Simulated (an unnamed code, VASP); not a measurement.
# Cross-check of WS2 between VASP and the unnamed code, part 2 of 3

Aim: how closely do two programs agree when they are given the same cell, functional and k mesh? The cell is taken from a series of runs on this material, whose earlier steps may have relaxed, scaled, displaced or heated it; both programs get it as it stands.

VASP 6.6.1 and the unnamed code.

So far: Starting point; VASP: zone-centre phonons, PBEsol, pair 1.

### 3. The unnamed code: zone-centre phonons, PBEsol, pair 1

Level of this step: the unnamed code beside VASP: Kohn-Sham DFT, plane waves, PBEsol (unnamed code).

The unnamed code runs on its PAW soft_1 files.

The same cell, functional and mesh now go to the unnamed code, which takes its cutoff from its data sets.

input.yaml

```yaml
crystal:
  lattice:
    - [3.1773051722, 0.0, 0.0]
    - [-1.5886525861, 2.7516269947, 0.0]
    - [0.0, 0.0, 30.0]
  atoms:
    - { symbol: W, position: [0.3333333333, 0.6666666667, 0.3333333333] }
    - { symbol: S, position: [0.6666666667, 0.3333333333, 0.3851819369] }
    - { symbol: S, position: [0.6666666667, 0.3333333333, 0.2814847297] }
  periodic: [true, true, false]
kpoints:
  mp_grid: { grid: [12, 12, 1] }
hamiltonian:
  xc: pbesol
  pseudopotentials: { kind: paw, paw: { folder: soft_1 }, xc_functional: pbe }
scf:
  occupations: { method: fixed }
output:
  eigenvalues: true
phonons:
  method: dfpt
```

Command:

```console
> dft run input.yaml --threads 4 --pin off --max-ram 16384MiB --backend cpu --events-out ev --progress --plain --runs-dir out
```

Numbers of over 12 decimals in the logs are rounded to 6 here.

What it wrote:

```text
Engine: dft, aarch64-unknown-linux-gnu
Pseudopotentials: kind: paw
Pseudopotential: W, paw, valence charge 14, recommended cutoff 420 eV (normal), soft_1/W.paw
Pseudopotential: S, paw, valence charge 6, recommended cutoff 420 eV (normal), soft_1/S.paw
Functional definition: PBEsol
  exchange = pbesol_x
  correlation = pbesol_c
Crystal: 3 atoms, lattice volume = 262.283 Å³
Basis set: ecut = 420 eV, 5153 PW (Γ), exchange–correlation on 48×48×432 points (8 copies of the dense FFT grid, shifted against one another)
Bands: 17, of which v1, the nominal top of the filled ones, is band 13 counted from 1 (12 counted from 0)
Symmetry: 12 space group operations
k-points: 43 of 144 (irreducible under 2 space group operations, time reversal used)
Non-local potential: W, projectors of the file, l = 0: 3, l = 1: 2, l = 2: 2, l = 3: 1
Non-local potential: S, projectors of the file, l = 0: 2, l = 1: 2, l = 2: 1
PAW form: soft (Blöchl's): semilocal exchange-correlation on the pseudo side does not see the compensation charge
PAW frozen core: W, regenerated for the run's functional, and the local potential with it (the file was generated under x = pbe(κ = 0.804, μ = 0.219515), c = pbe(β = 0.066725))
PAW frozen core: S, regenerated for the run's functional, and the local potential with it (the file was generated under x = pbe(κ = 0.804, μ = 0.219515), c = pbe(β = 0.066725))
PAW one-centre angular grid: W, 590 points (default); XC on 64 Gauss nodes
PAW one-centre angular grid: S, 110 points (default); XC on 64 Gauss nodes
Initial density: superposition of atomic densities (neutral atoms: chi_scale 0, normalization atom)
Initial wavefunctions: pseudopotential atomic-orbital guess
Functional: x = pbesol(κ = 0.804, μ = 0.123457), c = pbesol(β = 0.046)
SCF iter   1: F=—  HF=-12030.487535 eV  |F-HF|=—  |Δ(HF+E_count)|=         —  Δρ=2.05e-2  dr2=1.26e0  ethr=3.10e-3  ⟨swp⟩=7.8  Hψ=5328  notcnv=0  defer=64
preconditioner: auto → none  [insulator: Δε(μ)=1.620 eV  Ē_g=9.062 eV  n_scr=16 (ndim 8)  ℏωp=9.7 eV  f_vac=0.760  ε∞_Penn≈2.2]
SCF iter   2: F=—  HF=-12030.088278 eV  |F-HF|=—  |Δ(HF+E_count)|=   3.99e-1  Δρ=8.24e-3  dr2=1.10e-1  ethr=3.10e-3  ⟨swp⟩=4.1  Hψ=2212  notcnv=0  defer=85
SCF iter   3: F=—  HF=-12030.075353 eV  |F-HF|=—  |Δ(HF+E_count)|=   1.29e-2  Δρ=4.63e-3  dr2=8.94e-2  ethr=4.22e-4  ⟨swp⟩=4.1  Hψ=1682  notcnv=0  defer=86
SCF iter   4: F=—  HF=-12030.076088 eV  |F-HF|=—  |Δ(HF+E_count)|=   7.35e-4  Δρ=3.35e-3  dr2=9.67e-2  ethr=3.44e-4  ⟨swp⟩=4.4  Hψ=1454  notcnv=0  defer=84
SCF iter   5: F=—  HF=-12030.061776 eV  |F-HF|=—  |Δ(HF+E_count)|=   1.43e-2  Δρ=1.32e-3  dr2=1.51e-2  ethr=3.44e-4  ⟨swp⟩=2.6  Hψ=1367  notcnv=0  defer=74
SCF iter   6: F=—  HF=-12030.060189 eV  |F-HF|=—  |Δ(HF+E_count)|=   1.59e-3  Δρ=1.61e-4  dr2=6.90e-5  ethr=5.79e-5  ⟨swp⟩=3.9  Hψ=1460  notcnv=0  defer=86
SCF iter   7: F=—  HF=-12030.060238 eV  |F-HF|=—  |Δ(HF+E_count)|=   4.83e-5  Δρ=9.85e-5  dr2=5.33e-5  ethr=2.65e-7  ⟨swp⟩=4.6  Hψ=2095  notcnv=0  defer=86
SCF iter   8: F=—  HF=-12030.060230 eV  |F-HF|=—  |Δ(HF+E_count)|=   7.68e-6  Δρ=8.60e-5  dr2=1.58e-5  ethr=2.05e-7  ⟨swp⟩=3.2  Hψ=1491  notcnv=0  defer=86
SCF iter   9: F=—  HF=-12030.060224 eV  |F-HF|=—  |Δ(HF+E_count)|=   5.85e-6  Δρ=3.55e-5  dr2=2.61e-6  ethr=6.06e-8  ⟨swp⟩=3.0  Hψ=1233  notcnv=0  defer=86
SCF iter  10: F=—  HF=-12030.060222 eV  |F-HF|=—  |Δ(HF+E_count)|=   1.50e-6  Δρ=6.25e-6  dr2=8.23e-8  ethr=1.00e-8  ⟨swp⟩=3.3  Hψ=1573  notcnv=0  defer=78
SCF iter  11: F=—  HF=-12030.060222 eV  |F-HF|=—  |Δ(HF+E_count)|=   3.90e-8  Δρ=1.34e-6  dr2=1.54e-8  ethr=3.17e-10  ⟨swp⟩=4.0  Hψ=1807  notcnv=0  defer=75
SCF iter  12: F=—  HF=-12030.060222 eV  |F-HF|=—  |Δ(HF+E_count)|=   3.23e-9  Δρ=6.71e-7  dr2=1.04e-9  ethr=5.91e-11  ⟨swp⟩=3.4  Hψ=1491  notcnv=0  defer=75
SCF iter  13: F=-12030.060222 eV  HF=-12030.060222 eV  |F-HF|=2.73e-11  |Δ(HF+E_count)|=  2.02e-10  Δρ=1.62e-7  dr2=3.83e-11  ethr=1.00e-12  ⟨swp⟩=19.2  Hψ=9633  notcnv=0
SCF 1 converged in 13 iterations: F = -12030.060222 eV  dr2 = 3.83e-11
  greatest PAW one-centre occupation: 0.999 electrons in one spin orbital (limit 2), on the W atom at site 0 (counted from 0), in its partial waves of l = 0
DFPT response loops at Γ: preconditioner auto → none (the input reference at scf.mixing.eps_inf says where Resta's filter doesn't serve); β = 0.50; Broyden in place of MSR1
SCF converged after 13 iterations
Free energy (F): -12030.060222 eV
Harris-Foulkes:  -12030.060222 eV  (|F-HF|=2.73e-11)
Internal energy: -12030.060222 eV  (E = F + TS)
E sigma→0 (E₀):  -12030.060222 eV
Fermi energy:    -5.773086 eV
--- Per-component energies (eV) ---
  E_band       = -623.842297
  E_kinetic    = 633.812068
  E_local      = -44045.247822  (includes V_loc(G=0)·N_el)
  E_nonlocal   = 46.775564
  E_hartree    = 21660.507784
  E_xc         = -442.275972
  E_vxc        = -396.742737  (∫ρ·V_xc dr)
  E_paw        = -9635.632893  (= ΣΔE_a)
  E_vpaw       = -183.455122  (= ΣTr[D̂ρ^β])
  E_aug_tail   = 0.000155  (compensation charges beyond the density's cutoff)
  E_ewald      = 19751.655138
  E_core_change = 0.345757  (= ΣΔE_core)
  E_smearing   = -0.000000  (= −TS)
  E_closure    = 0.000000  (closes the sum)
  Σ components = -12030.060222   (vs F -12030.060222, Δ=0.00e0)
--- Band table (eV; the first three rows and the last of 43) ---
  k-point 0: bands = [... 9 lower, -7.8350, -7.4307, -7.4307, -5.7731, -2.8630, -2.8630, -2.6502, -2.6502]
  k-point 1: bands = [... 9 lower, -8.2863, -7.6123, -7.1750, -5.8354, -2.9694, -2.9368, -2.7580, -2.6429]
  k-point 2: bands = [... 9 lower, -8.2666, -8.0357, -7.1323, -6.1139, -3.3455, -2.9931, -2.9587, -2.1357]
  k-point 42: bands = [... 9 lower, -9.3172, -9.1236, -7.6306, -6.3936, -3.3078, -2.4751, -2.3181, -0.5941]
--- Phonons (Γ-DFPT): 4 representative perturbations + reference, on 43 of 144 k-points (Σ response iterations 17) ---
  k mesh reduced under 2 symmetry operations, with k and −k counted as one. Each operation leaves every solved perturbation unchanged. A smaller set is not used because it would not reduce the number of displacements times k-points to solve
  ASR residual: 1.244e-4 → 0.000e0 eV/Å²; symmetrization residual: 5.987e-6 eV/Å²
  ASR residual per site (eV/Å²): 3.62e-5 1.24e-4 1.24e-4
  Γ frequencies (cm⁻¹): 0.00 0.00 0.00 292.81 292.81 351.61 351.61 414.65 433.03
  non-analytic LO–TO correction: not included (Born effective charges unavailable; polar crystals: no LO–TO splitting at Γ)
```

Elapsed: 28 s, on 4 threads of Arm Neoverse V2, shared host; peak memory 1 GiB.

In the SCF lines HF is the Harris–Foulkes energy and dr2 the Hartree energy of the density residual, in eV; the loop may stop once dr2 is under the threshold and the program's other checks hold. Hψ counts applications of the Hamiltonian.

### 4. Comparison

Known differences besides the potentials themselves: fixed occupations in the unnamed code, narrow Gaussian smearing in VASP; the unnamed code cuts the interaction across the vacuum, VASP repeats the sheet with a dipole correction (LDIPOL); the data sets hold 26 valence electrons in the unnamed code (on its PAW soft_1 files) and 18 in VASP; the cutoff is 420 eV in the unnamed code and 600 eV in VASP; the unnamed code makes its cores anew for this functional, VASP keeps those of its PBE data sets. Total energies have different zeros and are not compared.

Both answers:

| quantity | unnamed code | VASP | difference |
| --- | --- | --- | --- |
| frequency 9 of the sorted lists (cm⁻¹) | 433.0 | 463.7 | -30.7 |

That frequency is where the two lists differ most. Here are all the zone-centre modes by rising frequency (cm⁻¹; imaginary ones negative). Three are rigid translations and should lie at zero:

| program | modes |
| --- | --- |
| unnamed code | 0.0, 0.0, 0.0, 292.8, 292.8, 351.6, 351.6, 414.6, 433.0 |
| VASP | -28.8, 0.0, 0.0, 294.7, 294.7, 353.7, 353.7, 419.3, 463.7 |

Not compared: the zone-centre modes one by one (VASP has an acoustic mode far from zero). Where the cell holds vacuum, a pressure given here is an average over it and none of the material.

### 5. VASP: zone-centre phonons, PBEsol, pair 2

Second derivatives magnify differences that forces hide, and they need a tight electronic threshold.

INCAR

```
SYSTEM = WS2
PREC = Accurate
ENCUT = 600
EDIFF = 1E-08
NELM = 120
ISMEAR = 0
SIGMA = 0.01
LREAL = .FALSE.
ALGO = Normal
GGA = PS
NBANDS = 15
LASPH = .TRUE.
LORBIT = 11
LWAVE = .FALSE.
LCHARG = .FALSE.
ISIF = 2
LDIPOL = .TRUE.
IDIPOL = 3
DIPOL = 0.5 0.5 0.333
LVHAR = .TRUE.
IBRION = 8
GGA_COMPAT = .FALSE.
EFERMI = MIDGAP
NELMDL = -8
KPAR = 2
```

POSCAR

```
WS2
1.0
    3.2087636393      0.0000000000      0.0000000000
   -1.6043818196      2.7243831631      0.0000000000
    0.0000000000      0.0000000000     30.0000000000
W S
1 2
Direct
    0.3325179123      0.6650358245      0.3333333333
    0.6670743772      0.3341487543      0.3851804030
    0.6670743772      0.3341487543      0.2814862636
```

KPOINTS

```
Automatic mesh
0
Gamma
12 12 1
0 0 0
```

Potentials, in the order of the species: W and S (PBE family, release 64).

Command:

```console
> mpirun -np 2 vasp_std
```

What it wrote:

```text
[banner, memory and clock lines left out]
running    2 mpi-ranks, on    1 nodes
[...]
[... a notice as in an earlier step ...]

 LDA part: xc-table for (Slater+PW92), standard interpolation
 POSCAR, INCAR and KPOINTS ok, starting setup
[...]
entering main loop
       N       E                     dE             d eps       ncg     rms          rms(c)
DAV:   1     0.145899779503E+03    0.14590E+03   -0.62006E+03  1290   0.950E+02
DAV:   2    -0.724164004668E+01   -0.15314E+03   -0.14180E+03  2213   0.168E+02
DAV:   3    -0.262689207283E+02   -0.19027E+02   -0.18875E+02  1829   0.745E+01
DAV:   4    -0.266644368983E+02   -0.39552E+00   -0.39330E+00  1740   0.135E+01
[...]
DAV:  28    -0.252918899553E+02   -0.46221E-07    0.59291E-10  1450   0.583E-05    0.333E-05
DAV:  29    -0.252918899795E+02   -0.24159E-07    0.68313E-10  1156   0.422E-05    0.118E-05
DAV:  30    -0.252918899872E+02   -0.77885E-08    0.77589E-10  1338   0.254E-05
   1 F= -.25291890E+02 E0= -.25291890E+02  d E =0.000000E+00
[...]
RMM:  18    -0.924003260916E-01    0.52187E-09   -0.22819E-07  2083   0.116E-04    0.232E-07
RMM:  19    -0.924003258400E-01    0.25157E-09   -0.22914E-07  1964   0.116E-04    0.104E-07
RMM:  20    -0.924003254470E-01    0.39302E-09   -0.22700E-07  2035   0.116E-04    0.648E-08
 first order change of Fermi-energy   0.44838E-02
 force on displaced ion       2 direction 2 :  -0.000 -10.723  -0.339
 Linear response progress:
  Degree of freedom:   6/  6
       N       E                     dE             d eps       ncg     rms          rms(c)
RMM:   1    -0.195568502904E+00   -0.19557E+00   -0.14090E-01  3663   0.250E+00
RMM:   2    -0.152897031936E+00    0.42671E-01   -0.17912E-02  2186   0.822E-01    0.394E-01
RMM:   3    -0.147989867630E+00    0.49072E-02   -0.13894E-02  2318   0.438E-01    0.291E-01
RMM:   4    -0.147315523568E+00    0.67434E-03   -0.99674E-04  2120   0.160E-01    0.170E-01
[...]
RMM:  24    -0.148018160636E+00   -0.48501E-07    0.26347E-09  2192   0.820E-05    0.487E-07
RMM:  25    -0.148018193155E+00   -0.32519E-07    0.85274E-09  2337   0.822E-05    0.171E-07
RMM:  26    -0.148018198629E+00   -0.54742E-08    0.42650E-09  2080   0.816E-05    0.821E-08
 first order change of Fermi-energy   0.14929E+01
 force on displaced ion       2 direction 3 :  -0.000  -0.342 -20.412
 Linear response finished
```

OUTCAR, selected parts (step 5):

```text
  Total       -1.7073066     -0.5000372     -0.0918128     -0.0000000      0.0000000      0.0000000
  in kB      -10.4302551     -3.0548206     -0.5609014     -0.0000000      0.0000000      0.0000000
  external PRESSURE =      -4.6819924 kB  Pullay stress =       0.0000000 kB

 POSITION                                       TOTAL-FORCE (eV/Angst)
 -----------------------------------------------------------------------------------
      0.00000      1.81181     10.00000        -0.000000     -0.001606     -0.000000
      1.60438      0.91035     11.55541         0.000000      0.000803     -0.026828
      1.60438      0.91035      8.44459         0.000000      0.000803      0.026828
 -----------------------------------------------------------------------------------
    total drift:                               -0.000000      0.000137      0.000001

[... 2 further parts left out ...]
```

### 6. The unnamed code: zone-centre phonons, PBEsol, pair 2

The same cell, functional and mesh now go to the unnamed code, which takes its cutoff from its data sets.

The cell is taken from a series of runs on this material, whose earlier steps may have relaxed, scaled, displaced or heated it; both programs get it as it stands.

input.yaml, the sections that differ from step 3:

```yaml
crystal:
  lattice:
    - [3.2087636393, 0.0, 0.0]
    - [-1.6043818196, 2.7243831631, 0.0]
    - [0.0, 0.0, 30.0]
  atoms:
    - { symbol: W, position: [0.3325179123, 0.6650358245, 0.3333333333] }
    - { symbol: S, position: [0.6670743772, 0.3341487543, 0.385180403] }
    - { symbol: S, position: [0.6670743772, 0.3341487543, 0.2814862636] }
  periodic: [true, true, false]
# kpoints, hamiltonian, scf, output, phonons: as in step 3
```

Command:

```console
> dft run input.yaml --threads 4 --pin off --max-ram 16384MiB --backend cpu --events-out ev --progress --plain --runs-dir out
```

What it wrote:

```text
zone centre: on kpoints.mp_grid the ground state, and the responses unless they are solved on pairs of k-points, stand on 43 of the mesh's 144 k-points, reduced under 2 symmetry operations, with k and −k counted as one. Each operation leaves every solved displacement unchanged or reverses it
[...]
Crystal: 3 atoms, lattice volume = 262.257 Å³
[...]
k-point 2: bands = [... 9 lower, -8.3712, -8.1344, -7.0993, -6.0833, -3.2791, -3.0990, -2.9615, -2.1663]
  k-point 42: bands = [... 9 lower, -9.2832, -9.1722, -7.6556, -6.3295, -3.3326, -2.6159, -2.2846, -0.5733]
[...]
ASR residual: 9.848e-5 → 0.000e0 eV/Å²; symmetrization residual: 5.050e-6 eV/Å²
  ASR residual per site (eV/Å²): 3.02e-5 9.85e-5 9.85e-5
  Γ frequencies (cm⁻¹): 0.00 0.00 0.00 291.19 294.19 349.05 353.81 414.79 433.06
[...]
[key lines of the parts left out:]
SCF converged after 13 iterations
Free energy (F): -12030.054313 eV
Fermi energy:    -5.774144 eV
```

The job ended after 38 s (4 threads of Arm Neoverse V2, shared host; peak memory 1 GiB).

### 7. Side by side

What differs besides the data sets and the points named for the pairs above, as far as they apply: the data sets hold 26 valence electrons in the unnamed code (on its PAW soft_1 files) and 18 in VASP. Total energies have different zeros and are not compared.

The two programs side by side:

| quantity | unnamed code | VASP | difference |
| --- | --- | --- | --- |
| frequency 9 of the sorted lists (cm⁻¹) | 433.1 | 463.7 | -30.7 |

That frequency is where the two lists differ most. Here are all the zone-centre modes by rising frequency (cm⁻¹; imaginary ones negative). Three are rigid translations and should lie at zero:

| program | modes |
| --- | --- |
| unnamed code | 0.0, 0.0, 0.0, 291.2, 294.2, 349.1, 353.8, 414.8, 433.1 |
| VASP | -28.8, 0.0, 0.0, 293.0, 296.1, 351.1, 356.0, 419.5, 463.7 |

Not compared: the zone-centre modes one by one (VASP has an acoustic mode far from zero). Where the cell holds vacuum, a pressure given here is an average over it and none of the material.

### Rerun: the dipole correction in a response run

The input of VASP's phonon run in step 5 combines linear response (IBRION = 8) with the dipole correction (LDIPOL). VASP doesn't warn of that, but in this version the combination can spoil the modes that move atoms along the normal. The modes show it: a free slab can be moved in any direction at no cost, so three of them must be zero, yet only two lie within 10 cm⁻¹ of zero.

The rerun leaves the dipole correction out. Changes to INCAR:

```diff
-LDIPOL = .TRUE.
-IDIPOL = 3
-DIPOL = 0.5 0.5 0.333
-LVHAR = .TRUE.
-KPAR = 2
+KPAR = 8
```

KPAR shares the k points among the ranks. The runs of the test:

| run | LDIPOL |
| --- | --- |
| first run | on |
| rerun | off |
| finite displacements | on |

The modes in cm⁻¹, with imaginary ones negative and each column sorted, so that a row need not be the same vibration throughout:

| no. | first run | rerun | finite displacements | unnamed code, unchanged |
| --- | --- | --- | --- | --- |
| 1 | -28.8 | 0.0 | 0.0 | 0.0 |
| 2 | 0.0 | 0.0 | 0.0 | 0.0 |
| 3 | 0.0 | 0.0 | 0.0 | 0.0 |
| 4 | 293.0 | 293.0 | 293.1 | 291.2 |
| 5 | 296.1 | 296.1 | 296.1 | 294.2 |
| 6 | 351.1 | 351.1 | 351.1 | 349.1 |
| 7 | 356.0 | 355.9 | 355.9 | 353.8 |
| 8 | 419.5 | 418.8 | 418.9 | 414.8 |
| 9 | 463.7 | 435.2 | 435.1 | 433.1 |

Finite displacements (IBRION = 6) are an independent check, and do work with the dipole correction. Row by row, the rerun and that check differ by at most 0.1 cm⁻¹. The first run was on 2 MPI ranks of Intel Xeon 6975P-C (Granite Rapids), shared host. The new runs used another build of VASP 6.6.1, on 8 MPI ranks of AMD EPYC (Zen 4) in a virtual machine, shared host.

Other runs of this study shared this setting, and were rerun too (modes are numbered from the lowest):

| run | quantity | first | rerun |
| --- | --- | --- | --- |
| PBEsol phonon run, first cell vector 3.177 Å | mode 1 (cm⁻¹) | -28.8 | 0.0 |
|  | mode 9 (cm⁻¹) | 463.7 | 435.1 |
| PBEsol phonon run, first cell vector 3.146 Å | mode 1 (cm⁻¹) | -28.8 | 0.0 |
|  | mode 9 (cm⁻¹) | 463.7 | 435.2 |

Row by row, the first run and the rerun differ most at no. 1 (-28.8 against 0.0 cm⁻¹) and no. 9 (463.7 against 435.2 cm⁻¹). Row by row, the rerun and the unnamed code differ by at most 4.1 cm⁻¹. These values supersede the first ones. Other numbers and conclusions above still rest on the first settings, and may be off too.

(Continued in part 3 of 3.)

[Lines on the potential files, build, host, timing and source positions are cut from VASP's logs without a mark.]

[Logs are printed without paths, hosts, clocks, repeated set-up lines and the standing remarks that a program may print on its own settings, such as how far it seeks lower states.]

[Hosts, paths, dates, database ids (printed as entryN), source tags and the programs' standing remarks are cut or masked in the printed files.]

[VASP runs that did not converge can be left out without a line of their own.]
